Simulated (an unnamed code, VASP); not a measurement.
# TiW (Ti-W stack, (111) layers): VASP beside the unnamed code, part 2 of 2

Wanted: the spread between two codes on one cell, functional and k mesh. The cell is taken from a series of runs on this material, whose earlier steps may have relaxed, scaled, displaced or heated it; both programs get it as it stands.

VASP 6.6.1 and the unnamed code.

So far: Starting point; VASP: zone-centre phonons, LDA.

## Step 3: unnamed code: zone-centre phonons, LDA

Level of this step: the unnamed code beside VASP: Kohn-Sham DFT, plane waves, LDA (unnamed code).

The unnamed code runs on its PAW soft_1 files.

The same cell, functional (in two slightly different forms), mesh and smearing now go to the unnamed code, which takes its cutoff from its data sets.

Input file input.yaml:

```yaml
crystal:
  lattice:
    - [2.6606225628, 0.0, 0.0]
    - [-1.3303112814, 2.3041667293, 0.0]
    - [0.0, 0.0, 28.3972661742]
  atoms:
    - { symbol: Ti, position: [0.0, 0.0, 0.1919791599] }
    - { symbol: W, position: [0.3333333333, 0.6666666667, 0.2763275397] }
  periodic: [true, true, false]
kpoints:
  mp_grid: { grid: [24, 24, 1] }
hamiltonian:
  xc: lda
  pseudopotentials: { kind: paw, paw: { folder: soft_1 }, xc_functional: pbe }
scf:
  occupations: { method: fermi_dirac, width: 0.1 }
output:
  eigenvalues: true
phonons:
  method: dfpt
  qpoints:
    - [0, 0, 0]
    - [0.041666667, 0.0, 0.0]
    - [0.125, 0.0, 0.0]
    - [0.208333333, 0.0, 0.0]
    - [0.291666667, 0.0, 0.0]
    - [0.375, 0.0, 0.0]
    - [0.458333333, 0.0, 0.0]
```

Run with:

```
dft run input.yaml --threads 4 --pin off --max-ram 12288MiB --backend cpu --events-out ev --progress --plain --runs-dir out
```

Numbers of over 12 decimals in the logs are rounded to 6 here.

Output:

```text
The run solves and reports these wavevectors of phonons.qpoints, in the list's order, at another value: [0.041666667, 0.0, 0.0] as [0.041667, 0.0, 0.0], [0.208333333, 0.0, 0.0] as [0.208333, 0.0, 0.0], [0.291666667, 0.0, 0.0] as [0.291667, 0.0, 0.0], [0.458333333, 0.0, 0.0] as [0.458333, 0.0, 0.0].
Engine: dft, aarch64-unknown-linux-gnu
Pseudopotentials: kind: paw
Pseudopotential: Ti, paw, valence charge 12, recommended cutoff 420 eV (normal), soft_1/Ti.paw
Pseudopotential: W, paw, valence charge 14, recommended cutoff 420 eV (normal), soft_1/W.paw
Functional definition: SPW92
  exchange = slater_x
  correlation = pw_c
Crystal: 2 atoms, lattice volume = 174.090 Å³
Basis set: ecut = 420 eV, 3461 PW (Γ), exchange–correlation on 36×36×384 points (8 copies of the dense FFT grid, shifted against one another)
Bands: 17, of which v1, the nominal top of the filled ones, is band 13 counted from 1 (12 counted from 0)
Symmetry: 6 space group operations
k-points: 61 of 576 (time reversal used)
Non-local potential: Ti, projectors of the file, l = 0: 3, l = 1: 2, l = 2: 3, l = 3: 1
Non-local potential: W, projectors of the file, l = 0: 3, l = 1: 2, l = 2: 2, l = 3: 1
PAW form: soft (Blöchl's): semilocal exchange-correlation on the pseudo side does not see the compensation charge
PAW frozen core: Ti, regenerated for the run's functional, and the local potential with it (the file was generated under x = pbe(κ = 0.804, μ = 0.219515), c = pbe(β = 0.066725))
PAW frozen core: W, regenerated for the run's functional, and the local potential with it (the file was generated under x = pbe(κ = 0.804, μ = 0.219515), c = pbe(β = 0.066725))
PAW one-centre angular grid: Ti, 590 points (default); XC on 64 Gauss nodes
PAW one-centre angular grid: W, 590 points (default); XC on 64 Gauss nodes
Initial density: superposition of atomic densities (neutral atoms: chi_scale 0, normalization atom)
Initial wavefunctions: pseudopotential atomic-orbital guess
Functional: x = slater, c = lda
SCF iter   1: F=—  HF=-12580.370811 eV  |F-HF|=—  |Δ(HF+E_count)|=         —  Δρ=3.26e-2  dr2=1.18e1  ethr=3.10e-3  ⟨swp⟩=12.9  Hψ=9506  notcnv=0
preconditioner: auto → LDOS  [metal: Δε(μ)=0.040 eV  Ē_g=4.132 eV  σ=0.100 eV  W_gap=0.10  n_scr=16 (ndim 8)  ℏωp=8.9 eV  f_vac=0.734  D(μ)=2.69/eV (n_scr^D=14)  β→1.0]
SCF iter   2: F=—  HF=-12579.620607 eV  |F-HF|=—  |Δ(HF+E_count)|=   7.50e-1  Δρ=2.83e-2  dr2=7.00e0  ethr=3.10e-3  ⟨swp⟩=5.3  Hψ=3943  notcnv=0
SCF iter   3: F=—  HF=-12578.618451 eV  |F-HF|=—  |Δ(HF+E_count)|=    1.00e0  Δρ=6.18e-3  dr2=4.97e-1  ethr=3.10e-3  ⟨swp⟩=13.1  Hψ=14347  notcnv=0
automatic band count: the SCF goes on with 21 bands, as 17 were too few: they end inside the smearing window of the response
SCF iter   4: F=—  HF=-12578.557401 eV  |F-HF|=—  |Δ(HF+E_count)|=   6.10e-2  Δρ=2.45e-3  dr2=5.51e-2  ethr=1.91e-3  ⟨swp⟩=2.3  Hψ=2153  notcnv=0  defer=28
SCF iter   5: F=—  HF=-12578.555084 eV  |F-HF|=—  |Δ(HF+E_count)|=   2.32e-3  Δρ=1.27e-3  dr2=6.57e-3  ethr=2.12e-4  ⟨swp⟩=3.6  Hψ=2910  notcnv=0  defer=33
SCF iter   6: F=—  HF=-12578.554456 eV  |F-HF|=—  |Δ(HF+E_count)|=   6.28e-4  Δρ=4.05e-4  dr2=1.59e-3  ethr=2.53e-5  ⟨swp⟩=3.7  Hψ=2517  notcnv=0  defer=33
SCF iter   7: F=—  HF=-12578.554469 eV  |F-HF|=—  |Δ(HF+E_count)|=   1.31e-5  Δρ=1.63e-4  dr2=2.13e-4  ethr=6.10e-6  ⟨swp⟩=3.3  Hψ=2260  notcnv=0  defer=33
SCF iter   8: F=—  HF=-12578.554446 eV  |F-HF|=—  |Δ(HF+E_count)|=   2.23e-5  Δρ=4.72e-5  dr2=1.81e-5  ethr=8.19e-7  ⟨swp⟩=3.2  Hψ=2091  notcnv=0  defer=33
SCF iter   9: F=—  HF=-12578.554447 eV  |F-HF|=—  |Δ(HF+E_count)|=   9.93e-7  Δρ=1.83e-5  dr2=1.14e-6  ethr=6.95e-8  ⟨swp⟩=3.8  Hψ=2654  notcnv=0  defer=33
SCF iter  10: F=—  HF=-12578.554445 eV  |F-HF|=—  |Δ(HF+E_count)|=   2.40e-6  Δρ=6.94e-6  dr2=2.12e-7  ethr=4.39e-9  ⟨swp⟩=4.1  Hψ=2709  notcnv=0  defer=33
SCF iter  11: F=—  HF=-12578.554445 eV  |F-HF|=—  |Δ(HF+E_count)|=   1.32e-7  Δρ=1.46e-6  dr2=6.61e-9  ethr=8.15e-10  ⟨swp⟩=3.3  Hψ=2313  notcnv=0  defer=33
SCF iter  12: F=—  HF=-12578.554445 eV  |F-HF|=—  |Δ(HF+E_count)|=   3.15e-8  Δρ=4.76e-7  dr2=6.21e-10  ethr=2.54e-11  ⟨swp⟩=4.1  Hψ=2954  notcnv=0  defer=33
SCF iter  13: F=—  HF=-12578.554445 eV  |F-HF|=—  |Δ(HF+E_count)|=   8.76e-9  Δρ=1.31e-7  dr2=5.61e-11  ethr=2.39e-12  ⟨swp⟩=3.7  Hψ=2336  notcnv=0  defer=33
SCF iter  14: F=-12578.554445 eV  HF=-12578.554445 eV  |F-HF|=1.36e-10  |Δ(HF+E_count)|=   1.49e-9  Δρ=2.64e-8  dr2=1.67e-12  ethr=1.00e-12  ⟨swp⟩=18.2  Hψ=9626  notcnv=0
SCF 1 converged in 14 iterations: F = -12578.554445 eV  dr2 = 1.67e-12
  greatest PAW one-centre occupation: 0.999 electrons in one spin orbital (limit 2), on the W atom at site 1 (counted from 0), in its partial waves of l = 0
NSCF: frozen V_eff on 61 k-points
NSCF: frozen V_eff on 157 k-points
DFPT response loops at q = (0, 0, 0) (fractional): preconditioner auto → none (partly filled bands, converged f_vac=0.745); β = 0.50; Broyden in place of MSR1
NSCF: frozen V_eff on 1152 k-points
DFPT response loops at q = (0.041667, 0, 0) (fractional): mixed as the last ones told, above
NSCF: frozen V_eff on 1152 k-points
DFPT response loops at q = (0.125, 0, 0) (fractional): mixed as the last ones told, above
NSCF: frozen V_eff on 1152 k-points
DFPT response loops at q = (0.208333, 0, 0) (fractional): mixed as the last ones told, above
NSCF: frozen V_eff on 1152 k-points
DFPT response loops at q = (0.291667, 0, 0) (fractional): mixed as the last ones told, above
NSCF: frozen V_eff on 1152 k-points
DFPT response loops at q = (0.375, 0, 0) (fractional): mixed as the last ones told, above
NSCF: frozen V_eff on 1152 k-points
DFPT response loops at q = (0.458333, 0, 0) (fractional): mixed as the last ones told, above
SCF converged after 14 iterations
Free energy (F): -12578.554445 eV
Harris-Foulkes:  -12578.554445 eV  (|F-HF|=1.36e-10)
Internal energy: -12578.441302 eV  (E = F + TS)
E sigma→0 (E₀):  -12578.497874 eV
Entropy (-TS):   -0.113143 eV (-56.571 meV/atom)
Fermi energy:    -5.115565 eV
--- Per-component energies (eV) ---
  E_band       = -834.869410
  E_kinetic    = 707.989135
  E_local      = -57587.113883  (includes V_loc(G=0)·N_el)
  E_nonlocal   = 47.568624
  E_hartree    = 28358.755868
  E_xc         = -380.343360
  E_vxc        = -375.671414  (∫ρ·V_xc dr)
  E_paw        = -9319.987529  (= ΣΔE_a)
  E_vpaw       = -345.153635  (= ΣTr[D̂ρ^β])
  E_aug_tail   = 0.000063  (compensation charges beyond the density's cutoff)
  E_ewald      = 25594.080579
  E_core_change = 0.609200  (= ΣΔE_core)
  E_smearing   = -0.113143  (= −TS)
  E_closure    = -0.000000  (closes the sum)
  Σ components = -12578.554445   (vs F -12578.554445, Δ=0.00e0)
--- Band table (eV; the first three rows and the last of 61) ---
  k-point 0: bands = [... 9 lower, -9.6210, -6.5826, -5.5545, -5.2888, -5.2888, -4.8822, -4.0672, -4.0672, ... 4 higher]
  k-point 1: bands = [... 9 lower, -9.5568, -6.5571, -5.5721, -5.3434, -5.2105, -4.9461, -4.1072, -4.0213, ... 4 higher]
  k-point 2: bands = [... 9 lower, -9.3692, -6.4868, -5.7153, -5.4306, -5.0883, -4.9778, -4.2181, -3.8861, ... 4 higher]
  k-point 60: bands = [... 9 lower, -7.1464, -6.4165, -6.0579, -6.0503, -4.9680, -4.9402, -3.3150, -2.0674, ... 4 higher]
  ° read free of the cell's end (the report's vacuum.weakly_bound_levels)
--- Phonons (Γ-DFPT): 4 representative perturbations + reference (Σ response iterations 24) ---
  ASR residual: 7.168e-4 → 0.000e0 eV/Å²; symmetrization residual: 9.725e-6 eV/Å²
  ASR residual per site (eV/Å²): 7.17e-4 6.64e-4
  Γ frequencies (cm⁻¹): -33.51 -33.51 0.00 0.00 0.00 222.74
  non-analytic LO–TO correction: not included (Born effective charges unavailable; polar crystals: no LO–TO splitting at Γ)
--- Phonons (arbitrary-q DFPT): 7 explicit q-points ---
  q = [0, 0, 0] (of the zone-centre solve; hermiticity 2.81e-6, symmetrization 2.20e-12): -33.51 -33.51 -0.00 -0.00 -0.00 222.74
  q = [0.041667, 0, 0] (4 solved perturbations in 1752 linear systems a pass and spin channel, the states on 576 of 576 k-point pairs; hermiticity 3.98e-7, symmetrization 3.26e-10): -32.46 -15.18 -14.97 7.72 24.06 222.37
  q = [0.125, 0, 0] (4 solved perturbations in 1752 linear systems a pass and spin channel, the states on 576 of 576 k-point pairs; hermiticity 3.92e-6, symmetrization 5.43e-9): -42.11 -4.65 26.76 71.35 94.90 221.01
  q = [0.208333, 0, 0] (4 solved perturbations in 1752 linear systems a pass and spin channel, the states on 576 of 576 k-point pairs; hermiticity 1.84e-6, symmetrization 1.29e-9): -43.49 19.30 54.64 127.44 153.78 224.26
  q = [0.291667, 0, 0] (4 solved perturbations in 1752 linear systems a pass and spin channel, the states on 576 of 576 k-point pairs; hermiticity 1.80e-6, symmetrization 1.09e-9): -25.41 29.36 64.67 149.60 189.63 231.40
  q = [0.375, 0, 0] (4 solved perturbations in 1752 linear systems a pass and spin channel, the states on 576 of 576 k-point pairs; hermiticity 1.28e-6, symmetrization 4.77e-10): 19.42 41.03 68.48 137.13 202.85 228.07
  q = [0.458333, 0, 0] (4 solved perturbations in 1752 linear systems a pass and spin channel, the states on 576 of 576 k-point pairs; hermiticity 5.30e-7, symmetrization 2.76e-10): 6.54 6.74 84.41 108.58 169.32 226.86
  sum rule: each row above includes the acoustic sum rule's correction from the zone centre's row sums; it moved no ω² by more than (2.02 cm⁻¹)²
```

Wall time 14 min (4 threads of Arm Neoverse V2, shared host); peak memory 3.6 GiB.

## Step 4: Side by side

Known differences besides the potentials themselves: the two LDA forms differ slightly; the unnamed code cuts the interaction across the vacuum, VASP repeats the sheet with a dipole correction (LDIPOL); the data sets hold 26 valence electrons in the unnamed code (on its PAW soft_1 files) and 18 in VASP; the cutoff is 420 eV in the unnamed code and 600 eV in VASP; VASP's log shows a relativistic correction to its local exchange, the unnamed code's none. Total energies have different zeros and are not compared.

Compared:

| quantity | unnamed code | VASP | difference |
| --- | --- | --- | --- |
| frequency 6 of the sorted lists (cm⁻¹) | 222.7 | 492.5 | -269.8 |

That frequency is where the two lists differ most. Here are all the zone-centre modes by rising frequency (cm⁻¹; imaginary ones negative). Three are rigid translations and should lie at zero:

```csv
program,modes
unnamed code,"-33.5, -33.5, 0.0, 0.0, 0.0, 222.7"
VASP,"-152.0, -32.5, -32.5, 15.7, 15.7, 492.5"
```

Not compared: the zone-centre modes one by one (VASP has an acoustic mode far from zero). Where the cell holds vacuum, a pressure given here is an average over it and none of the material.

## Step 5: Results

```
difference in frequency 6 of the sorted lists (zone-centre phonons, LDA) : -270 cm⁻¹
```

The difference in frequency 6 of the sorted lists is -270 cm⁻¹ (zone-centre phonons, LDA). The data sets hold unlike numbers of valence electrons (26 in the unnamed code and 18 in VASP), so part of the differences may come from the potentials. What causes the difference of the zone-centre phonons, LDA pair stays open here. Such differences can come from data sets, numerical settings and the points named under the comparisons, not from the functional's error against experiment.

## Going back: the dipole correction in a response run

The main run discussed here is from an earlier part, so its input isn't shown above.

The input of VASP's phonon run of TiW at LDA combines linear response (IBRION = 8) with the dipole correction (LDIPOL). VASP doesn't warn of that, but in this version the combination can spoil the modes that move atoms along the normal. The modes show it: a free slab can be moved in any direction at no cost, so three of them must be zero, yet none lies within 10 cm⁻¹ of zero.

The rerun leaves the dipole correction out. Changes to INCAR:

```diff
-LDIPOL = .TRUE.
-IDIPOL = 3
-DIPOL = 0.5 0.5 0.234
-LVHAR = .TRUE.
-KPAR = 2
+KPAR = 8
```

KPAR shares the k points among the ranks. The runs side by side:

| run | LDIPOL |
| --- | --- |
| first run | on |
| on the first run's build | off |
| rerun | off |
| finite displacements | on |

The modes in cm⁻¹, with imaginary ones negative and each column sorted, so that a row need not be the same vibration throughout:

| no. | first run | on the first run's build | rerun | finite displacements | unnamed code, unchanged |
| --- | --- | --- | --- | --- | --- |
| 1 | -152.0 | -32.5 | -36.3 | -36.2 | -33.5 |
| 2 | -32.5 | -32.5 | -36.3 | -36.2 | -33.5 |
| 3 | -32.5 | -0.1 | 0.0 | 0.0 | 0.0 |
| 4 | 15.7 | 15.2 | 0.6 | 0.4 | 0.0 |
| 5 | 15.7 | 15.2 | 0.6 | 0.4 | 0.0 |
| 6 | 492.5 | 222.3 | 222.3 | 222.2 | 222.7 |

Finite displacements (IBRION = 6) are an independent check, and do work with the dipole correction. Row by row, the rerun and that check differ by at most 0.2 cm⁻¹. On the first run's build of VASP, leaving the correction out isn't enough. That build's linear response has a second fault on this input, which the other build doesn't show. The first run was on 2 MPI ranks of AMD EPYC 9R45 (Zen 5), shared host. The other new runs used another build of VASP 6.6.1, on 8 MPI ranks of AMD EPYC (Zen 4) in a virtual machine, shared host.

Row by row, the first run and the rerun differ most at no. 1 (-152.0 against -36.3 cm⁻¹), no. 3 (-32.5 against 0.0 cm⁻¹) and no. 6 (492.5 against 222.3 cm⁻¹). Row by row, the rerun and the unnamed code differ by at most 2.9 cm⁻¹. The new values replace the first ones. The other numbers above are still those of the first settings.

[Lines on the potential files, build, host, timing and source positions are cut from VASP's logs without a mark.]

[Logs are printed without paths, hosts, clocks, repeated set-up lines and the standing remarks that a program may print on its own settings, such as how far it seeks lower states.]

[Hosts, paths, dates, database ids (printed as entryN), source tags and the programs' standing remarks are cut or masked in the printed files.]

[VASP runs that did not converge can be left out without a line of their own.]
